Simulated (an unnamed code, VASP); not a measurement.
# Two plane-wave programs on MgO

INCAR

```
PREC = Accurate ; ENCUT = 600
EDIFF = 1E-6 ; ISMEAR = 0
SIGMA = 0.1 ; LREAL = False
LASPH = True ; NELM = 120
ALGO = Normal ; ISIF = 2
LWAVE = False ; LCHARG = False
GGA = PE ; NBANDS = 33
GGA_COMPAT = False
```

The input KPOINTS:

```
Automatic mesh
0
Gamma
  6 6 4
```

POSCAR

```
MgO
1.0
    2.8213732800      0.0000000000      0.0000000000
    0.0000000000      3.1846777400      0.0000000000
    0.0000000000      0.0000000000      7.3582453500
Mg O
3 3
Direct
    0.5000000000      0.5000000000      0.1780484600
    0.5000000000      0.5000000000      0.8219515400
    0.0000000000      0.0000000000      0.5000000000
    0.5000000000      0.0000000000      0.3219515400
    0.0000000000      0.5000000000      0.0000000000
    0.5000000000      0.0000000000      0.6780484600
```

Input for the unnamed code:

```yaml
crystal:
  lattice:
    - [2.82137328, 0.0, 0.0]
    - [0.0, 3.18467774, 0.0]
    - [0.0, 0.0, 7.35824535]
  atoms:
    - { symbol: Mg, position: [0.5, 0.5, 0.17804846] }
    - { symbol: Mg, position: [0.5, 0.5, 0.82195154] }
    - { symbol: Mg, position: [0.0, 0.0, 0.5] }
    - { symbol: O, position: [0.5, 0.0, 0.32195154] }
    - { symbol: O, position: [0.0, 0.5, 0.0] }
    - { symbol: O, position: [0.5, 0.0, 0.67804846] }
basis:
  ecutwfc: 420
kpoints:
  mp_grid: { grid: [6, 6, 4] }
hamiltonian:
  xc: pbe
scf:
  occupations: { method: gaussian, width: 0.1 }
  lower_state_search: "off"
output:
  forces: true
  stress: true
  eigenvalues: true
```

Alike in both runs: task single point; functional PBE; k mesh 6 × 6 × 4; occupations gaussian, width 0.1 eV; no spin polarisation.

|  | VASP | unnamed code |
| --- | --- | --- |
| version | VASP 6.6.1 | unnamed code |
| potentials or method | VASP PAW PBE potentials, release 64 (Mg_sv, O), cutoff 600 eV | scalar-relativistic, plane waves, PAW |
| valence electrons in the cell | 48 | 48 |

VASP gave:

* gap on the k mesh at the Fermi level (eV): 1.01
* least direct gap on the mesh (eV): 1.47
* rms of the force components (eV/Å): 0.345

Task: Estimate the unnamed code's values.

Result: gap on the k mesh at the Fermi level (eV): 1.01; least direct gap on the mesh (eV): 1.47; rms of the force components (eV/Å): 0.350.

Atom by atom the forces differ by 0.005 eV/Å (rms over components).

Noted on VASP's run: the cutoff is short for stress, so the pressure is rough.

Checking the settings:

There is a fault in the input of the VASP run above. ENCUT = 600 eV leaves little margin over the default cutoff (ENMAX) of the Mg_sv potential. An incomplete basis shows most in the stress, where it acts as a false pressure (Pulay stress), and so also in a relaxed cell. The usual choice for stresses is about 1.3 times the largest ENMAX.

The run was repeated with this line in the INCAR, all else as before:

```
ENCUT = 650
```

|  | first run | second run |
| --- | --- | --- |
| pressure (GPa) | 19.43 | 19.05 |
| gap on the k mesh (eV) | 1.01 | 1.01 |
| largest force on an atom (eV/Å) | 1.024 | 1.028 |

With the change the pressure falls by 0.38 GPa. As far as this setting goes, the second run's values are the better ones. The other settings and the input cell are as before, and weren't tested.

Both runs used VASP 6.6.1, the later one in a build with local bug fixes that don't change this comparison.

Command lines:

- VASP: `mpirun -np 1 vasp_std > vasp.out`
- unnamed code: `dft run input.yaml --threads 1 --pin off --max-ram 2560MiB --backend cpu --events-out ev --progress --plain --runs-dir out`
